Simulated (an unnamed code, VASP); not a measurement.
# Cross-check of TiO2 between VASP and the unnamed code, part 2 of 2

One calculation is typed for both programs; each brings its own data sets. How far apart do they land? The cell is taken from a series of runs on this material, whose earlier steps may have relaxed, scaled, displaced or heated it; both programs get it as it stands.

VASP 6.6.1 and the unnamed code.

So far: Set-up; VASP: G0W0 gap, LDA.

**3. The unnamed code: G0W0 gap, LDA**

Level of this step: the unnamed code beside VASP: G0W0 on Kohn-Sham DFT, plane waves, LDA (unnamed code).

The unnamed code runs on its PAW soft_1 files.

The same cell, functional (in two slightly different forms) and mesh now go to the unnamed code, which takes its cutoff from its data sets.

The input, input.yaml:

```yaml
crystal:
  lattice:
    - [4.5226228022, 0.0, 0.0]
    - [0.0, 5.4920213428, 0.0]
    - [0.0, 0.0, 4.90919686]
  atoms:
    - { symbol: Ti, position: [0.5, 0.672879881, 0.75] }
    - { symbol: Ti, position: [0.0, 0.827120119, 0.25] }
    - { symbol: Ti, position: [0.5, 0.327120119, 0.25] }
    - { symbol: Ti, position: [0.0, 0.172879881, 0.75] }
    - { symbol: O, position: [0.7270549497, 0.6207015351, 0.0819492948] }
    - { symbol: O, position: [0.2270549497, 0.8792984649, 0.9180507052] }
    - { symbol: O, position: [0.7729450503, 0.8792984649, 0.5819492948] }
    - { symbol: O, position: [0.2729450503, 0.6207015351, 0.4180507052] }
    - { symbol: O, position: [0.7270549497, 0.3792984649, 0.5819492948] }
    - { symbol: O, position: [0.2270549497, 0.1207015351, 0.4180507052] }
    - { symbol: O, position: [0.7729450503, 0.1207015351, 0.0819492948] }
    - { symbol: O, position: [0.2729450503, 0.3792984649, 0.9180507052] }
kpoints:
  mp_grid: { grid: [4, 2, 4] }
hamiltonian:
  xc: lda
  pseudopotentials: { kind: paw, paw: { folder: soft_1 }, xc_functional: pbe }
scf:
  occupations: { method: fixed }
gw:
  n_empty_bands: 463
  ecut_chi: 140
  qp_bands: [v4, c4]
  qp_kpoints: band_edges
  screening: { model: contour_deformation }
```

The run is started by

```console
$ dft run input.yaml --threads 2 --pin off --max-ram 92160MiB --backend cuda --events-out ev --progress --plain --runs-dir out --devices 1 --max-vram 13GiB
```

Numbers of over 12 decimals in the logs are rounded to 6 here.

Output:

```text
GPUs: using 1 of 1 available (devices: 1).
Engine: dft, x86_64-unknown-linux-gnu
Pseudopotentials: kind: paw
Pseudopotential: Ti, paw, valence charge 12, recommended cutoff 420 eV (normal), soft_1/Ti.paw
Pseudopotential: O, paw, valence charge 6, recommended cutoff 420 eV (normal), soft_1/O.paw
Functional definition: SPW92
  exchange = slater_x
  correlation = pw_c
device memory: the entry about to start is reckoned to put 1.8 GiB on a device that reports 47.7 GiB free (of which the cap on the GPU budget leaves the run 13.0 GiB)
GPU FFT provider: cuFFT
GPU libraries: cuBLAS 13.8.2, cuFFT 12.4.0, cuSOLVER 12.3.4
Crystal: 12 atoms, lattice volume = 121.936 Å³
Basis set: ecut = 420 eV, 2405 PW (Γ)
Bands: 60, of which v1, the nominal top of the filled ones, is band 48 counted from 1 (47 counted from 0)
Symmetry: 8 space group operations
Space group: Pbcn (ITA 60), of the structure as read, at distance tolerance 5.0e-5 Å
k-points: 18 of 32
Non-local potential: Ti, projectors of the file, l = 0: 3, l = 1: 2, l = 2: 3, l = 3: 1
Non-local potential: O, projectors of the file, l = 0: 2, l = 1: 2, l = 2: 1
PAW form: soft (Blöchl's): semilocal exchange-correlation on the pseudo side does not see the compensation charge
PAW frozen core: Ti, regenerated for the run's functional, and the local potential with it (the file was generated under x = pbe(κ = 0.804, μ = 0.219515), c = pbe(β = 0.066725))
PAW frozen core: O, regenerated for the run's functional, and the local potential with it (the file was generated under x = pbe(κ = 0.804, μ = 0.219515), c = pbe(β = 0.066725))
PAW one-centre angular grid: Ti, 590 points (default); XC on 64 Gauss nodes
PAW one-centre angular grid: O, 110 points (default); XC on 64 Gauss nodes
Initial density: superposition of atomic densities (chi_scale 0.1, normalization cell, long waves kept (reshape's long-wave potential 0.00 eV rms))
Initial wavefunctions: pseudopotential atomic-orbital guess
GPU buffer pool allocated for 46080 grid points (all kernels)
GPU transforms: local potential and band sums: pruned to the plane-wave sphere, on 32×40×36
Functional: x = slater, c = lda
SCF iter   1: F=—  HF=-14261.325139 eV  |F-HF|=—  |Δ(HF+E_count)|=         —  Δρ=5.43e-2  dr2=3.13e0  ethr=3.10e-3  ⟨swp⟩=3.1  Hψ=3076  notcnv=0  defer=121
preconditioner: auto → Resta (q_TF=auto, 2.622 Å⁻¹)  ε∞=8.8  [insulator: Δε(μ)=2.621 eV  Ē_g=9.646 eV  n_scr=30 (ndim 8)  ℏωp=26.9 eV  f_vac=0.000  ε∞_Penn≈8.8]
SCF iter   2: F=—  HF=-14261.063147 eV  |F-HF|=—  |Δ(HF+E_count)|=   2.62e-1  Δρ=3.25e-2  dr2=9.74e-1  ethr=3.10e-3  ⟨swp⟩=2.8  Hψ=1854  notcnv=0  defer=124
SCF iter   3: F=—  HF=-14260.964489 eV  |F-HF|=—  |Δ(HF+E_count)|=   9.87e-2  Δρ=2.08e-2  dr2=5.46e-1  ethr=1.01e-3  ⟨swp⟩=2.0  Hψ=1490  notcnv=0  defer=120
SCF iter   4: F=—  HF=-14260.866632 eV  |F-HF|=—  |Δ(HF+E_count)|=   9.79e-2  Δρ=4.00e-3  dr2=1.87e-2  ethr=5.69e-4  ⟨swp⟩=2.0  Hψ=1590  notcnv=0  defer=120
SCF iter   5: F=—  HF=-14260.867355 eV  |F-HF|=—  |Δ(HF+E_count)|=   7.24e-4  Δρ=1.25e-3  dr2=2.40e-3  ethr=1.95e-5  ⟨swp⟩=2.7  Hψ=1444  notcnv=0  defer=172
SCF iter   6: F=—  HF=-14260.867337 eV  |F-HF|=—  |Δ(HF+E_count)|=   1.77e-5  Δρ=2.54e-4  dr2=6.52e-5  ethr=2.50e-6  ⟨swp⟩=2.0  Hψ=1436  notcnv=0  defer=174
SCF iter   7: F=—  HF=-14260.867343 eV  |F-HF|=—  |Δ(HF+E_count)|=   5.72e-6  Δρ=3.85e-5  dr2=1.87e-6  ethr=6.79e-8  ⟨swp⟩=2.0  Hψ=1439  notcnv=0  defer=114
SCF iter   8: F=-14260.867343 eV  HF=-14260.867343 eV  |F-HF|=3.51e-8  |Δ(HF+E_count)|=   9.35e-8  Δρ=7.94e-6  dr2=6.57e-8  ethr=1.04e-10  ⟨swp⟩=8.3  Hψ=4184  notcnv=0
SCF 1 converged in 8 iterations: F = -14260.867343 eV  dr2 = 6.57e-8
  greatest PAW one-centre occupation: 0.998 electrons in one spin orbital (limit 2), on the Ti atom at site 3 (counted from 0), in its partial waves of l = 0
device memory: the entry about to start is reckoned to put 2.1 GiB (of the 2.2 GiB reckoned in all, the device holds 0.1 GiB already) on a device that reports 47.6 GiB free (of which the cap on the GPU budget leaves the run 13.0 GiB)
NSCF: frozen V_eff on 18 k-points
the band table was solved once the SCF had ended and its energy, with any forces and stress, was formed, with the checks that follow a solve (4117 applications of the Hamiltonian). They found nothing against the state; the energy, forces and stress were not computed again (output.eigenvalues in the input reference)
device memory: the entry about to start is reckoned to put 3.6 GiB on a device that reports 47.7 GiB free (of which the cap on the GPU budget leaves the run 13.0 GiB)
NSCF: frozen V_eff on 18 k-points
G₀W₀ screening: q 1/18
[... further progress lines ...]
SCF converged after 8 iterations
Free energy (F): -14260.867343 eV
Harris-Foulkes:  -14260.867343 eV  (|F-HF|=3.51e-8)
Internal energy: -14260.867343 eV  (E = F + TS)
E sigma→0 (E₀):  -14260.867343 eV
Fermi energy:    8.684076 eV
--- Per-component energies (eV) ---
  E_band       = -769.264982
[...]
4    51     11.7295   -13.9329    -7.2912   -22.6806  0.7081    13.2454    13.1859  root
     4    52     11.7295   -13.9329    -7.2912   -22.6806  0.7081    13.2454    13.1859  root
     5    45      8.2134   -25.4747     4.4809   -20.8696  0.7095     8.0889     8.0892  root
     5    46      8.2134   -25.4747     4.4809   -20.8696  0.7095     8.0889     8.0892  root
     5    47      8.2134   -25.4747     4.4809   -20.8696  0.7095     8.0889     8.0892  root
     5    48      8.2134   -25.4747     4.4809   -20.8696  0.7095     8.0889     8.0892  root
     5    49     11.5505   -13.9031    -7.0772   -22.4219  0.7134    13.0457    12.9920  root
     5    50     11.5505   -13.9031    -7.0772   -22.4219  0.7134    13.0457    12.9920  root
     5    51     11.5505   -13.9031    -7.0772   -22.4219  0.7134    13.0457    12.9920  root
     5    52     11.5505   -13.9031    -7.0772   -22.4219  0.7134    13.0457    12.9920  root
     6    45      7.9350   -25.7040     4.2303   -21.3955  0.7149     7.8568     7.8569  root
     6    46      8.1223   -25.2829     4.6096   -20.5241  0.7072     7.9727     7.9732  root
     6    47      8.2693   -25.2112     4.0532   -21.1085  0.7113     8.2197     8.2197  root
     6    48      8.5378   -25.5947     4.4050   -21.0900  0.7109     8.4379     8.4381  root
     6    49     11.4407   -13.6871    -7.0009   -22.1477  0.7197    12.9515    12.9004  root
     6    50     11.4880   -13.5355    -7.3732   -22.4025  0.7147    13.0395    12.9818  root
     6    51     11.5001   -13.7555    -7.2452   -22.4881  0.7151    13.0446    12.9875  root
     6    52     11.7866   -13.8332    -7.3557   -22.6455  0.7066    13.3019    13.2432  root
     7    45      7.8963   -25.4581     4.2891   -21.0728  0.7115     7.7999     7.8001  root
     7    46      7.9822   -25.5002     4.3174   -21.0675  0.7152     7.8666     7.8669  root
     7    47      8.3029   -25.6040     4.5457   -20.9334  0.7093     8.1776     8.1779  root
     7    48      8.4790   -25.7064     4.5388   -21.0480  0.7098     8.3592     8.3595  root
     7    49     11.4787   -13.8683    -6.9875   -22.3174  0.7186    12.9924    12.9402  root
     7    50     11.5354   -13.6369    -7.1559   -22.2455  0.7153    13.0423    12.9881  root
[...]
17    45      7.8224   -25.2817     4.4993   -20.6474  0.7077     7.6870     7.6874  root
    17    46      7.8224   -25.2817     4.4993   -20.6474  0.7077     7.6870     7.6874  root
    17    47      7.8224   -25.2817     4.4993   -20.6474  0.7077     7.6870     7.6874  root
    17    48      7.8224   -25.2817     4.4993   -20.6474  0.7077     7.6870     7.6874  root
    17    49     11.6794   -13.9940    -6.9953   -22.4266  0.7140    13.1705    13.1167  root
    17    50     11.6794   -13.9940    -6.9953   -22.4266  0.7140    13.1705    13.1167  root
    17    51     11.6794   -13.9940    -6.9953   -22.4266  0.7140    13.1705    13.1167  root
    17    52     11.6794   -13.9940    -6.9953   -22.4266  0.7140    13.1705    13.1167  root
```

It took 30 s on 1 × NVIDIA H100 80GB HBM3 (shared by up to 6 runs) with 2 threads of AMD EPYC 7R13 (Zen 3), shared host; peak memory 2.1 GiB.

In the SCF lines HF is the Harris–Foulkes energy and dr2 the Hartree energy of the density residual, in eV; the loop may stop once dr2 is under the threshold and the program's other checks hold. Hψ counts applications of the Hamiltonian.

**4. Comparison**

Known differences besides the potentials themselves: the two LDA forms differ slightly; fixed occupations in the unnamed code, narrow Gaussian smearing in VASP; the cutoff is 420 eV in the unnamed code and 440 eV in VASP; VASP's log shows a relativistic correction to its local exchange, the unnamed code's none; the unnamed code integrates over frequency by contour deformation, VASP on a grid of NOMEGA points. Total energies have different zeros and are not compared.

The two programs side by side:

```
                   quantity  unnamed  VASP  difference
  G0W0 gap on the mesh (eV)    4.10  4.21       -0.11
Kohn-Sham gap under it (eV)    2.56  2.55       +0.01
```

**5. Results**

```yaml
difference_in_g0w0_gap_on_the_mesh_g0w0_gap_lda: -0.11 eV
```

The difference in G0W0 gap on the mesh is -0.11 eV (G0W0 gap, LDA). Such differences can come from data sets, numerical settings and the points named under the comparisons, not from the functional's error against experiment.

**Rerun on a finer frequency grid**

The run discussed here is from an earlier part, so its input isn't shown above.

One setting of VASP's G0W0 run needs a second look, although the log doesn't warn of it: the frequency grid. NOMEGA = 64 has to cover frequencies up to 401 eV, and near 10 eV its points are 1.00 eV apart. A coarse grid also brings a wide broadening, because the default CSHIFT goes as OMEGAMAX/NOMEGA, and that shifts the quasiparticle levels.

The rerun takes more frequencies, sets the end of the grid's dense part (OMEGAMAX), and fixes CSHIFT so that grid and broadening can be tested one at a time. After a fresh ground state and empty bands, the GW step runs with these changes:

```diff
-NOMEGA = 64
+NOMEGA = 384
+MAXMEM = 1400
+OMEGAMAX = 30
+CSHIFT = 0.2
```

MAXMEM only caps each rank's memory. The series that tests it:

| run | NOMEGA | OMEGAMAX (eV) | CSHIFT (eV) | spacing near 10 eV (eV) | gap (eV) |
| --- | --- | --- | --- | --- | --- |
| first run | 64 | default | default | 1.00 | 4.205 |
| the same again | 64 | default | default | 1.00 | 4.205 |
| test | 192 | 30 | 0.4 | 0.31 | 4.114 |
| test | 192 | 30 | 0.2 | 0.31 | 4.088 |
| rerun | 384 | 30 | 0.2 | 0.15 | 4.100 |

Doubling the grid from 192 to 384 points moves the gap by 11 meV. Halving the broadening from 0.4 to 0.2 eV moves it by 26 meV. So the frequency integration is now good to about 0.03 eV. Differences are taken before rounding. The first run was on 16 MPI ranks of Intel Xeon Platinum 8488C (Sapphire Rapids), shared host. The new runs used another build of VASP 6.6.1, on 32 MPI ranks of AMD EPYC (Zen 3) in a virtual machine, shared host.

The quasiparticle gap on this mesh is 4.10 eV, not 4.21 eV: the first grid put it 0.11 eV (3 %) too high. The GW correction to the starting gap is +1.55 eV in place of +1.65 eV. Anything else that rests on VASP's first quasiparticle levels still carries the first grid's error. Convergence in the bands, the response cutoff and the k mesh is a separate matter, which this test doesn't settle.

Beside the unnamed code, whose run is unchanged:

| quantity (eV) | unnamed code | VASP, first | VASP, rerun | difference, first | difference, rerun |
| --- | --- | --- | --- | --- | --- |
| G0W0 gap | 4.10 | 4.21 | 4.10 | -0.11 | 0.00 |

The two programs' G0W0 gaps were 0.11 eV apart, and now agree to 0.01 eV. Most of the first difference came from VASP's frequency grid.

[Lines on the potential files, build, host, timing and source positions are cut from VASP's logs without a mark.]

[Logs are printed without paths, hosts, clocks, repeated set-up lines and the standing remarks that a program may print on its own settings, such as how far it seeks lower states.]

[Hosts, paths, dates, database ids (printed as entryN), source tags and the programs' standing remarks are cut or masked in the printed files.]
